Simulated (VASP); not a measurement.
Wanted: the native input for a VASP 6.6.1 run.

```
Task                   : single point
Functional             : PBE
Potentials or basis    : VASP PAW PBE potentials, release 64 (Mg_sv, O)
Cutoff                 : 520 eV
k mesh                 : 2 × 2 × 2
Occupations            : gaussian, width 0.05 eV
Spin                   : no spin polarisation
Dipole correction      : no
Further INCAR settings : LREAL = Auto; ALGO = Normal; EDIFF = 1e-06; NBANDS = 83
```

The structure of Mg9O8 (a cell with a defect) lies in POSCAR:

```
Mg9O8
1.0
    0.0000000000      4.0260000000      4.0260000000
    4.0260000000      0.0000000000      4.0260000000
    4.0260000000      4.0260000000      0.0000000000
Mg O
9 8
Direct
   -0.0003570541     -0.0015885494     -0.0085304272
   -0.0073128415     -0.0085483110      0.4898759314
   -0.0352244163      0.5114526826      0.0105085693
   -0.0006161202      0.4926829359      0.4977105067
    0.5127677596     -0.0364443616      0.0104470939
    0.4938277447     -0.0018573025      0.4977378291
    0.5423948087      0.5411571038      0.0397000745
    0.5127408097      0.5114444858      0.4622703676
    0.4013622702      0.4001501490      0.8985940139
    0.2236995777      0.2225239692      0.2683709637
    0.2570629657      0.2557954545      0.7547716095
    0.2316295330      0.7592259066      0.2581300298
    0.2231698957      0.7695750124      0.7211015897
    0.7604379036      0.2303474913      0.2581430700
    0.7708012916      0.2219731744      0.7210829608
    0.7535326627      0.7523048932      0.2512964481
    0.7607060358      0.7594809985      0.7294516890
```

These files were run (other wordings do the same):

INCAR

```
PREC = Accurate
ENCUT = 520
EDIFF = 1E-6
ISMEAR = 0
SIGMA = 0.05
LREAL = Auto
LASPH = True
NELM = 120
ALGO = Normal
ISIF = 2
LWAVE = False
LCHARG = True
GGA = PE
LELF = True
LVHAR = True
NBANDS = 83
GGA_COMPAT = False
```

KPOINTS

```
Automatic mesh
0
Gamma
  2 2 2
```

Potentials or basis: VASP PAW PBE potentials, release 64 (Mg_sv, O).

Run with:

```bash
$ cat potpaw_PBE.64/Mg_sv/POTCAR potpaw_PBE.64/O/POTCAR > POTCAR
$ mpirun -np 1 vasp_std > vasp.out
```

Results of the run:

- Largest force: 0.043 eV/Å
- Band gap on the k mesh: zero (band 69 reaches 11.82 eV, above the bottom of band 70 at 11.65 eV)

Caveat: the k points lie up to 0.68 Å⁻¹ apart.

Run time: 86 s on 1 thread of Intel(R) Xeon(R) 6975P-C (Granite Rapids) (shared host), peak memory 0.27 GiB.

A closer look at the VASP input:

There is a fault in the input of the VASP run above. ENCUT = 520 eV leaves little margin over the default cutoff (ENMAX) of the Mg_sv potential. An incomplete basis shows most in the stress, where it acts as a false pressure (Pulay stress), and so also in a relaxed cell. The usual choice for stresses is about 1.3 times the largest ENMAX.

So the calculation was run again with this line in the INCAR, all else as before:

```
ENCUT = 650
```

|  | first run | second run |
| --- | --- | --- |
| pressure (GPa) | 85.18 | 86.79 |
| largest force on an atom (eV/Å) | 0.043 | 0.044 |

With the change the pressure rises by 1.61 GPa. As far as this setting goes, the second run's values are the better ones. The other settings and the input cell are as before, and weren't tested.

Both runs used VASP 6.6.1, the later one in a build with local bug fixes that don't change this comparison. The second took 295 s on one core of an Intel Xeon Platinum 8375C, on a shared host.
